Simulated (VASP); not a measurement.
The system is SbW2.

```
CELL_PARAMETERS angstrom
0.00000 3.13301 3.13301
3.13301 0.00000 3.13301
3.13301 3.13301 0.00000
ATOMIC_POSITIONS crystal
Sb 0.50000 0.50000 0.50000
W 0.25000 0.25000 0.25000
W 0.75000 0.75000 0.75000
```

The cell was built by a generator and needn't be a form met in nature.

* Program: VASP 6.6.1
* Task: relaxation of cell and atoms
* Functional: RPBE
* Potentials or basis: VASP PAW PBE potentials, release 64 (Sb, W_sv)
* Cutoff: 600 eV
* k mesh: 7 × 7 × 7
* Occupations: fermi-dirac, width 0.05 eV
* Spin: no spin polarisation

At the start: pressure 2.7 GPa; volume 20.50 Å³/atom.

Question: How do energy, volume and symmetry change on relaxing?

Answer: Over 3 steps the energy falls by 2.7 meV/atom and the volume is 20.83 Å³/atom (+1.6 %); space group Fm-3m (No. 225, to 0.05 Å).

The path:
| step | energy change (eV) | largest force (eV/Å) | pressure (GPa) | volume (Å³) |
| --- | --- | --- | --- | --- |
| 1 | 0.0000 | 0.0000 | 2.66 | 61.51 |
| 2 | 0.0265 | 0.0000 | -5.03 | 64.59 |
| 3 | -0.0080 | 0.0000 | -0.03 | 62.48 |

Final structure:
```
CELL_PARAMETERS angstrom
0.00000 3.14952 3.14952
3.14952 0.00000 3.14952
3.14952 3.14952 0.00000
ATOMIC_POSITIONS crystal
Sb 0.50000 0.50000 0.50000
W 0.25000 0.25000 0.25000
W 0.75000 0.75000 0.75000
```

Caveat: the PAW data sets were made with another functional, which shifts forces and pressure a little.

The RPBE cell relaxation behind this (3 atoms in its input) needed 45 s on one MPI rank of Intel Xeon 6975P-C (Granite Rapids). The command was `mpirun -np 1 vasp_std > vasp.out`. The host was shared with other jobs.

A closer look at the VASP input:

The output of the VASP run above holds a warning:

```
Your highest band is occupied at some k-points! Unless you are
performing a calculation for an insulator or semiconductor, without
unoccupied bands, you have included TOO FEW BANDS!! Please increase
the parameter NBANDS in file INCAR to ensure that the highest band
is unoccupied at all k-points. It is always recommended to include
a few unoccupied bands to accelerate the convergence of
molecular-dynamics runs (even for insulators or semiconductors),
since the presence of unoccupied bands improves wavefunction
prediction and helps to suppress 'band-crossings'.
```

With 20 bands the highest one wasn't always empty. A run without an empty band can't tell whether further states should be occupied, and if they should, its results are off.

So the calculation was run again with this line in the INCAR, and nothing else changed:

```
NBANDS = 28
```

The warning no longer appears.

|  | first run | second run |
| --- | --- | --- |
| relaxed volume per atom (Å³) | 20.83 | 20.83 |

Here the values hardly move, which could only be known by checking.

Both runs used VASP 6.6.1, the later one in a build with local bug fixes that don't change this comparison. The second took 66 s on one core of an Intel Xeon 6975P-C, on a shared host.
